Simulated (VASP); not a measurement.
# Mesh, vacuum, cutoff and functional for Rh(100), part 2 of 6

Wanted: the error that each setting leaves in the work function or ionisation potential of Rh(100).

VASP 6.6.1, plane waves and PAW; the level of theory is named at each step.

So far, highest filled level below the vacuum (eV): step 2 (the base run) 5.16.

## (3) Another mesh, mesh points along a 3, k-mesh 3×3×1

Level of this step: PBEsol; plane waves and PAW (Rh) (VASP).

The mesh decides how well the Fermi level or the band edge is found.

File INCAR:

```
SYSTEM = Rh
PREC = Normal
ENCUT = 350
EDIFF = 1E-06
NELM = 120
ISMEAR = 1
SIGMA = 0.1
LREAL = .FALSE.
ALGO = Normal
GGA = PS
NBANDS = 39
LORBIT = 11
LWAVE = .FALSE.
LCHARG = .FALSE.
NCORE = 4
IDIPOL = 3
LDIPOL = .TRUE.
DIPOL = 0.5 0.5 0.5
LVHAR = .TRUE.
LVACPOTAV = .TRUE.
```

File POSCAR:

```
Rh
1.0
    2.6870057685      0.0000000000      0.0000000000
    0.0000000000      2.6870057685      0.0000000000
    0.0000000000      0.0000000000     29.4000000000
Rh
7
Direct
    0.0000000000      0.0000000000      0.3061224490
    0.5000000000      0.5000000000      0.3707482993
    0.0000000000      0.0000000000      0.4353741497
    0.5000000000      0.5000000000      0.5000000000
    0.0000000000      0.0000000000      0.5646258503
    0.5000000000      0.5000000000      0.6292517007
    0.0000000000      0.0000000000      0.6938775510
```

File KPOINTS:

```
Automatic mesh
0
Gamma
3 3 1
0 0 0
```

Potentials, in the order of the species: Rh (PBE family, release 64).

Run with:

```
mpirun -np 4 vasp_std
```

The log of the run:

```text
[banner, memory and clock lines left out]
running    4 mpi-ranks, on    1 nodes
 distrk:  each k-point on    4 cores,    1 groups
 distr:  one band on    4 cores,    1 groups

 POSCAR found type information on POSCAR Rh
 POSCAR found :  1 types and       7 ions
 [... a notice as in an earlier step ...]

 LDA part: xc-table for (Slater+PW92), standard interpolation
 POSCAR, INCAR and KPOINTS ok, starting setup
 FFT: planning ... GRIDC
 FFT: planning ... GRID_SOFT
 FFT: planning ... GRID
 WAVECAR not read
 entering main loop
       N       E                     dE             d eps       ncg     rms          rms(c)
DAV:   1     0.326207336527E+03    0.32621E+03   -0.23573E+04   241   0.104E+03
DAV:   2    -0.380848824773E+02   -0.36429E+03   -0.34071E+03   262   0.265E+02
DAV:   3    -0.555913233204E+02   -0.17506E+02   -0.15958E+02   333   0.542E+01
DAV:   4    -0.561528627591E+02   -0.56154E+00   -0.55211E+00   288   0.929E+00
DAV:   5    -0.561834548238E+02   -0.30592E-01   -0.29608E-01   365   0.168E+00    0.284E+01
DAV:   6    -0.589197079522E+02   -0.27363E+01   -0.20222E+01   288   0.323E+01    0.257E+01
DAV:   7    -0.949298768606E+02   -0.36010E+02   -0.20858E+02   328   0.999E+01    0.494E+01
DAV:   8    -0.864467593847E+02    0.84831E+01   -0.79205E+01   317   0.391E+01    0.416E+01
DAV:   9    -0.711563970777E+02    0.15290E+02   -0.33820E+01   279   0.309E+01    0.341E+01
DAV:  10    -0.533352312053E+02    0.17821E+02   -0.48648E+01   310   0.382E+01    0.129E+01
DAV:  11    -0.528455574515E+02    0.48967E+00   -0.32133E+00   293   0.886E+00    0.107E+01
DAV:  12    -0.524622094347E+02    0.38335E+00   -0.49143E-01   295   0.459E+00    0.875E+00
DAV:  13    -0.520751362633E+02    0.38707E+00   -0.83673E-01   280   0.508E+00    0.695E+00
DAV:  14    -0.517531145356E+02    0.32202E+00   -0.19877E-01   287   0.366E+00    0.309E+00
DAV:  15    -0.517368782986E+02    0.16236E-01   -0.21075E-02   303   0.100E+00    0.288E+00
DAV:  16    -0.516966123690E+02    0.40266E-01   -0.28379E-02   311   0.134E+00    0.204E+00
DAV:  17    -0.516728532448E+02    0.23759E-01   -0.48730E-02   281   0.162E+00    0.941E-01
DAV:  18    -0.516725203681E+02    0.33288E-03   -0.33123E-03   256   0.363E-01    0.955E-01
DAV:  19    -0.516731996628E+02   -0.67929E-03   -0.51969E-03   311   0.412E-01    0.508E-01
DAV:  20    -0.516761655345E+02   -0.29659E-02   -0.62954E-03   311   0.564E-01    0.899E-01
DAV:  21    -0.516751083787E+02    0.10572E-02   -0.43821E-04   258   0.125E-01    0.748E-01
DAV:  22    -0.516726902549E+02    0.24181E-02   -0.30624E-03   288   0.300E-01    0.337E-01
DAV:  23    -0.516725640526E+02    0.12620E-03   -0.30423E-04   295   0.115E-01    0.292E-01
DAV:  24    -0.516723684149E+02    0.19564E-03   -0.28636E-04   303   0.114E-01    0.190E-01
DAV:  25    -0.516722452464E+02    0.12317E-03   -0.54190E-04   296   0.156E-01    0.474E-02
DAV:  26    -0.516723151034E+02   -0.69857E-04   -0.42944E-05   258   0.378E-02    0.544E-02
DAV:  27    -0.516723609324E+02   -0.45829E-04   -0.16346E-05   234   0.219E-02    0.638E-02
DAV:  28    -0.516723643273E+02   -0.33949E-05   -0.11395E-05   272   0.250E-02    0.304E-02
DAV:  29    -0.516723783644E+02   -0.14037E-04   -0.95930E-07   154   0.631E-03    0.278E-02
DAV:  30    -0.516723949590E+02   -0.16595E-04   -0.91171E-06   218   0.194E-02    0.503E-03
DAV:  31    -0.516723960226E+02   -0.10636E-05   -0.91220E-07   155   0.558E-03    0.333E-03
DAV:  32    -0.516723974898E+02   -0.14671E-05   -0.12055E-07   124   0.261E-03    0.150E-03
DAV:  33    -0.516723994845E+02   -0.19948E-05   -0.14981E-07   139   0.181E-03    0.162E-03
DAV:  34    -0.516724006116E+02   -0.11271E-05   -0.73986E-08   124   0.134E-03    0.305E-03
DAV:  35    -0.516724024863E+02   -0.18747E-05   -0.84309E-08   139   0.142E-03    0.127E-03
DAV:  36    -0.516724029452E+02   -0.45894E-06   -0.13776E-08   117   0.497E-04
 [... a notice as in an earlier step ...]

   1 F= -.51672403E+02 E0= -.51669678E+02  d E =-.817569E-02
```

The job ended after 5.4 s (4 MPI ranks of Intel Xeon Platinum 8488C (Sapphire Rapids), shared host; peak memory 0.42 GiB; 16 s of CPU time).

From OUTCAR (step 3):

```text
The static configuration has the point symmetry D_4h.

 Found      3 irreducible k-points:

   k-points           NKPTS =      3   k-points in BZ     NKDIM =      3   number of bands    NBANDS=     39

   NELECT =      63.0000    total number of electrons

 E-fermi :   2.5244

 k-point     1 :       0.0000    0.0000    0.0000
  band No.  band energies     occupation
    ...
     28       1.7741      2.00000
     29       1.9406      2.00000
     30       2.2746      2.00234
     31       2.3053      2.00821
     32       2.3053      2.00821
     33       2.6059      0.01281
     34       2.9603     -0.00000
     35       2.9630     -0.00000
     36       2.9964     -0.00000
     37       2.9964     -0.00000
    ...

 k-point     2 :       0.3333    0.0000    0.0000
  band No.  band energies     occupation
    ...
     29       1.5692      2.00000
     30       2.0930      2.00000
     31       2.2911      2.00472
     32       2.5314      0.88179
     33       2.5393      0.75183
     34       2.8394     -0.00008
     35       2.8750     -0.00001
     36       2.9671     -0.00000
     37       3.1524     -0.00000
     38       3.1802     -0.00000
    ...

  Total        3.2812299      3.2812299    -14.9867833      0.0000000     -0.0000000      0.0000000
  in kB       24.7663902     24.7663902   -113.1187198      0.0000000     -0.0000000      0.0000000
  external PRESSURE =     -21.1953131 kB  Pullay stress =       0.0000000 kB

 POSITION                                       TOTAL-FORCE (eV/Angst)
 -----------------------------------------------------------------------------------
      0.00000      0.00000      9.00000        -0.000000     -0.000000      1.886293
      1.34350      1.34350     10.90000         0.000000      0.000000     -0.970255
      0.00000      0.00000     12.80000         0.000000     -0.000000      0.124741
      1.34350      1.34350     14.70000         0.000000     -0.000000      0.000000
      0.00000      0.00000     16.60000         0.000000     -0.000000     -0.124741
      1.34350      1.34350     18.50000        -0.000000      0.000000      0.970255
      0.00000      0.00000     20.40000         0.000000     -0.000000     -1.886293
 -----------------------------------------------------------------------------------
    total drift:                                0.000000      0.000000     -0.000000

  FREE ENERGIE OF THE ION-ELECTRON SYSTEM (eV)
  ---------------------------------------------------
  free  energy   TOTEN  =       -51.6724029452 eV

  energy  without entropy=      -51.6642272530  energy(sigma->0) =      -51.66967771

 vacuum level on the upper side and lower side of the slab         7.451         7.451

 total charge
# of ion       s       p       d       tot
------------------------------------------
    1        0.427   0.411   7.357   8.195
    2        0.483   0.602   7.324   8.409
    3        0.486   0.611   7.342   8.439
    4        0.494   0.601   7.349   8.444
    5        0.486   0.611   7.342   8.439
    6        0.483   0.602   7.324   8.409
    7        0.427   0.411   7.357   8.195
--------------------------------------------------
tot          3.284   3.849  51.397  58.530

[... 7 parts as in an earlier step ...]

[... 3 further parts left out ...]
```

Numbers from this step:

```
electronic cycles                          : 36
free energy (TOTEN)                        : -51.6724 eV
energy at zero smearing                    : -51.6697 eV
Fermi energy                               : 2.524 eV
vacuum levels                              : 7.451, 7.451 eV
work functions of the upper and lower face : 4.927, 4.927 eV
highest filled level below the vacuum      : 4.927 eV
```

Force by atom:

```
atom  x (eV/Å)  y (eV/Å)  z (eV/Å)  size
 Rh1      0.00      0.00      1.89  1.89
 Rh2      0.00      0.00     -0.97  0.97
 Rh3      0.00      0.00      0.12  0.12
 Rh4      0.00      0.00      0.00  0.00
 Rh5      0.00      0.00     -0.12  0.12
 Rh6      0.00      0.00      0.97  0.97
 Rh7      0.00      0.00     -1.89  1.89
```

Against the base run its depth below the vacuum changes by -0.24 eV and the energy by +383.5 meV an atom.

## (4) Another mesh, mesh points along a 6, k-mesh 6×6×1

Edit INCAR of step 3 so:

```diff
@@ -14,3 +14,3 @@
 LCHARG = .FALSE.
-NCORE = 4
+KPAR = 4
 IDIPOL = 3
```

POSCAR is that of step 3.

File KPOINTS:

```
Automatic mesh
0
Gamma
6 6 1
0 0 0
```

Run with:

```
mpirun -np 4 vasp_std
```

The log of the run:

```text
[banner, memory and clock lines left out]
running    4 mpi-ranks, on    1 nodes
[...]
[... a notice as in an earlier step ...]

 LDA part: xc-table for (Slater+PW92), standard interpolation
 POSCAR, INCAR and KPOINTS ok, starting setup
[...]
entering main loop
       N       E                     dE             d eps       ncg     rms          rms(c)
DAV:   1     0.317346638716E+03    0.31735E+03   -0.23715E+04   803   0.104E+03
DAV:   2    -0.429198693465E+02   -0.36027E+03   -0.33904E+03   907   0.266E+02
DAV:   3    -0.580717708939E+02   -0.15152E+02   -0.14232E+02  1065   0.519E+01
DAV:   4    -0.585776704892E+02   -0.50590E+00   -0.50260E+00   970   0.924E+00
[...]
DAV:  28    -0.542823754241E+02   -0.17287E-05   -0.54850E-08   432   0.131E-03    0.324E-04
DAV:  29    -0.542823767983E+02   -0.13741E-05   -0.53559E-08   432   0.101E-03    0.723E-04
DAV:  30    -0.542823777260E+02   -0.92778E-06   -0.36889E-08   425   0.720E-04
 [... a notice as in an earlier step ...]

   1 F= -.54282378E+02 E0= -.54279365E+02  d E =-.903705E-02
```

It took 11 s on 4 MPI ranks; peak memory 0.64 GiB.

From OUTCAR (step 4):

```text
  Total       -6.4363084     -6.4363084     -7.2454707      0.0000000     -0.0000000      0.0000000
  in kB      -48.5806032    -48.5806032    -54.6880780      0.0000000     -0.0000000      0.0000000
  external PRESSURE =     -50.6164281 kB  Pullay stress =       0.0000000 kB

 POSITION                                       TOTAL-FORCE (eV/Angst)
 -----------------------------------------------------------------------------------
      0.00000      0.00000      9.00000        -0.000000      0.000000      1.035387
      1.34350      1.34350     10.90000         0.000000     -0.000000     -0.635313
      0.00000      0.00000     12.80000        -0.000000      0.000000     -0.029587
      1.34350      1.34350     14.70000        -0.000000      0.000000     -0.000000
      0.00000      0.00000     16.60000        -0.000000      0.000000      0.029587
      1.34350      1.34350     18.50000        -0.000000     -0.000000      0.635313
      0.00000      0.00000     20.40000         0.000000      0.000000     -1.035387
 -----------------------------------------------------------------------------------
    total drift:                                0.000000      0.000000      0.000000

  FREE ENERGIE OF THE ION-ELECTRON SYSTEM (eV)
  ---------------------------------------------------
  free  energy   TOTEN  =       -54.2823777260 eV

  energy  without entropy=      -54.2733406738  energy(sigma->0) =      -54.27936538

[... 1 part as in an earlier step ...]

[... 2 further parts left out ...]
[key lines of the parts left out:]
E-fermi :   2.3987
```

Against the base run its depth below the vacuum changes by +0.01 eV and the energy by +10.7 meV an atom.

## (5) Another mesh, mesh points along a 12, k-mesh 12×12×1

INCAR is that of step 4.

POSCAR is that of step 4.

File KPOINTS:

```
Automatic mesh
0
Gamma
12 12 1
0 0 0
```

Run with:

```
mpirun -np 4 vasp_std
```

The log of the run:

```text
[... set-up lines as in an earlier step ...]
 entering main loop
       N       E                     dE             d eps       ncg     rms          rms(c)
DAV:   1     0.322161431863E+03    0.32216E+03   -0.23648E+04  2207   0.104E+03
DAV:   2    -0.410115054821E+02   -0.36317E+03   -0.33952E+03  2537   0.266E+02
DAV:   3    -0.579760507494E+02   -0.16965E+02   -0.15789E+02  2958   0.532E+01
DAV:   4    -0.586638553358E+02   -0.68780E+00   -0.67899E+00  2650   0.104E+01
[...]
DAV:  27    -0.543978950422E+02   -0.35661E-05   -0.33268E-07  1249   0.370E-03    0.869E-04
DAV:  28    -0.543978960739E+02   -0.10317E-05   -0.61781E-08  1113   0.131E-03    0.568E-04
DAV:  29    -0.543978968364E+02   -0.76251E-06   -0.30828E-08  1120   0.605E-04
 [... a notice as in an earlier step ...]

   1 F= -.54397897E+02 E0= -.54395900E+02  d E =-.599171E-02
```

It took 22 s on 4 MPI ranks; peak memory 0.82 GiB; 82 s of CPU time.

OUTCAR, selected parts (step 5):

```text
  Total       -7.3371097     -7.3371097     -5.9395491      0.0000000      0.0000000      0.0000000
  in kB      -55.3797597    -55.3797597    -44.8311140      0.0000000      0.0000000      0.0000000
  external PRESSURE =     -51.8635445 kB  Pullay stress =       0.0000000 kB

 POSITION                                       TOTAL-FORCE (eV/Angst)
 -----------------------------------------------------------------------------------
      0.00000      0.00000      9.00000        -0.000000     -0.000000      0.872406
      1.34350      1.34350     10.90000        -0.000000      0.000000     -0.498975
      0.00000      0.00000     12.80000         0.000000     -0.000000     -0.156626
      1.34350      1.34350     14.70000         0.000000     -0.000000      0.000000
      0.00000      0.00000     16.60000         0.000000     -0.000000      0.156626
      1.34350      1.34350     18.50000        -0.000000      0.000000      0.498975
      0.00000      0.00000     20.40000        -0.000000     -0.000000     -0.872406
 -----------------------------------------------------------------------------------
    total drift:                                0.000000      0.000000     -0.000000

  FREE ENERGIE OF THE ION-ELECTRON SYSTEM (eV)
  ---------------------------------------------------
  free  energy   TOTEN  =       -54.3978968364 eV

  energy  without entropy=      -54.3919051307  energy(sigma->0) =      -54.39589960

[... 1 part as in an earlier step ...]

[... 2 further parts left out ...]
[key lines of the parts left out:]
E-fermi :   2.4399
```

Against the base run its depth below the vacuum changes by -0.03 eV and the energy by -6.0 meV an atom.

## (6) The series together

Times are for 4 MPI ranks of Intel Xeon Platinum 8488C (Sapphire Rapids), shared host. The runs compared:

```
no.  mesh points along a  highest filled level below the vacuum (eV)  energy at zero smearing less the lowest (eV)   time  memory (GiB)
  1                    3                                       4.927                                         2.726  5.4 s          0.42
  2                    6                                       5.176                                        0.1165   11 s          0.64
  3                   12                                       5.137                                             0   22 s          0.82
```

[end of part 2 of 6]

[Lines on the potential files, build, host, timing and source positions are cut from VASP's logs without a mark.]

[Logs are printed without paths, hosts, clocks, repeated set-up lines and the standing remarks that a program may print on its own settings, such as how far it seeks lower states.]

[Hosts, paths, dates, database ids (printed as entryN), source tags and the programs' standing remarks are cut or masked in the printed files.]

[Runs that stopped without an error message from VASP are left out.]

[In band tables of VASP the shares of atoms and orbitals are scaled to a sum of 1 inside the atoms' spheres.]
